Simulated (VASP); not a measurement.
The system is BiB5.

```xyz
6
Lattice="4.7392 0.0000 0.0000 -2.3696 4.1043 0.0000 0.0000 0.0000 3.8276" Properties=species:S:1:pos:R:3 pbc="T T T"
B     2.3696    1.3681    0.0000
B     2.3696    0.0000    1.9138
B     1.1848    2.0522    1.9138
B    -1.1848    2.0522    1.9138
B     0.0000    2.7362    0.0000
Bi    0.0000    0.0000    0.0000
```

The cell was built by a generator and needn't be a form met in nature.

The cell isn't the ideal one: species swapped into the SrPd5 type (P6/mmm, No. 191).

| Property | Result |
| --- | --- |
| Program | VASP 6.6.1 |
| Task | relaxation of cell and atoms |
| Functional | PBE |
| Potentials or basis | VASP PAW PBE potentials, release 64 (B, Bi_d) |
| Cutoff | 600 eV |
| k mesh | 6 × 6 × 4 |
| Occupations | gaussian, width 0.1 eV |
| Spin | no spin polarisation |

At the start: pressure -18.6 GPa; volume 12.41 Å³/atom.

**Question.** How do energy, volume and symmetry change on relaxing?

**Answer.** Over 10 steps the energy falls by 499.6 meV/atom and the volume is 9.82 Å³/atom (-20.9 %); space group P6/mmm (No. 191, to 0.05 Å).

Step by step:
| step | energy change (eV) | largest force (eV/Å) | pressure (GPa) | volume (Å³) |
| --- | --- | --- | --- | --- |
| 1 | 0.0000 | 0.0000 | -18.64 | 74.45 |
| 2 | -1.7568 | 0.0000 | -0.92 | 59.80 |
| 3 | -1.9387 | 0.0000 | 9.91 | 55.78 |
| 4 | -2.4974 | 0.0000 | 23.98 | 52.87 |
| 5 | -2.7167 | 0.0000 | 18.06 | 53.74 |
| 6 | -2.9661 | 0.0000 | -2.53 | 60.18 |
| 7 | -2.9858 | 0.0000 | 1.14 | 58.68 |
| 8 | -2.9857 | 0.0000 | 1.42 | 58.58 |
| 9 | -2.9967 | 0.0000 | -0.09 | 59.01 |
| 10 | -2.9976 | 0.0000 | 0.15 | 58.92 |

Final structure:
```yaml
crystal:
  lattice:
    - [4.77061, 0.00000, 0.00000]
    - [-2.38531, 4.13147, 0.00000]
    - [0.00000, 0.00000, 2.98945]
  atoms:
    - { symbol: B, position: [0.66667, 0.33333, 0.00000] }
    - { symbol: B, position: [0.50000, 0.00000, 0.50000] }
    - { symbol: B, position: [0.50000, 0.50000, 0.50000] }
    - { symbol: B, position: [0.00000, 0.50000, 0.50000] }
    - { symbol: B, position: [0.33333, 0.66667, 0.00000] }
    - { symbol: Bi, position: [0.00000, 0.00000, 0.00000] }
```

Caveat: the k mesh is coarse (spacing up to 0.41 Å⁻¹), so the values aren't converged; the volume moved by over 15 % at a fixed basis, so the end points are rough.

Timing: the PBE cell relaxation behind this (6 atoms in its input) took 4.2 min of wall time on one MPI rank of Intel Xeon Platinum 8488C (Sapphire Rapids). The command was `mpirun -np 1 vasp_std > vasp.out`. The host was shared, so the time is rough.

Follow-up:

There is a warning in the output of the VASP run above:

```
Your highest band is occupied at some k-points! Unless you are
performing a calculation for an insulator or semiconductor, without
unoccupied bands, you have included TOO FEW BANDS!! Please increase
the parameter NBANDS in file INCAR to ensure that the highest band
is unoccupied at all k-points. It is always recommended to include
a few unoccupied bands to accelerate the convergence of
molecular-dynamics runs (even for insulators or semiconductors),
since the presence of unoccupied bands improves wavefunction
prediction and helps to suppress 'band-crossings'.
```

With 19 bands the highest one wasn't always empty. A run without an empty band can't tell whether further states should be occupied, and if they should, its results are off.

So the calculation was run again with this line in the INCAR, all else as before:

```
NBANDS = 27
```

The warning no longer appears.

|  | first run | second run |
| --- | --- | --- |
| relaxed volume per atom (Å³) | 9.82 | 9.84 |
| relaxed length of the first cell vector (Å) | 4.771 | 4.774 |
| relaxed length of the third cell vector (Å) | 2.989 | 2.990 |

Here the values hardly move, which could only be known by checking.

Both runs used VASP 6.6.1, the later one in a build with local bug fixes. The second took 294 s on one core of an Intel Xeon Platinum 8259CL, on a shared host.
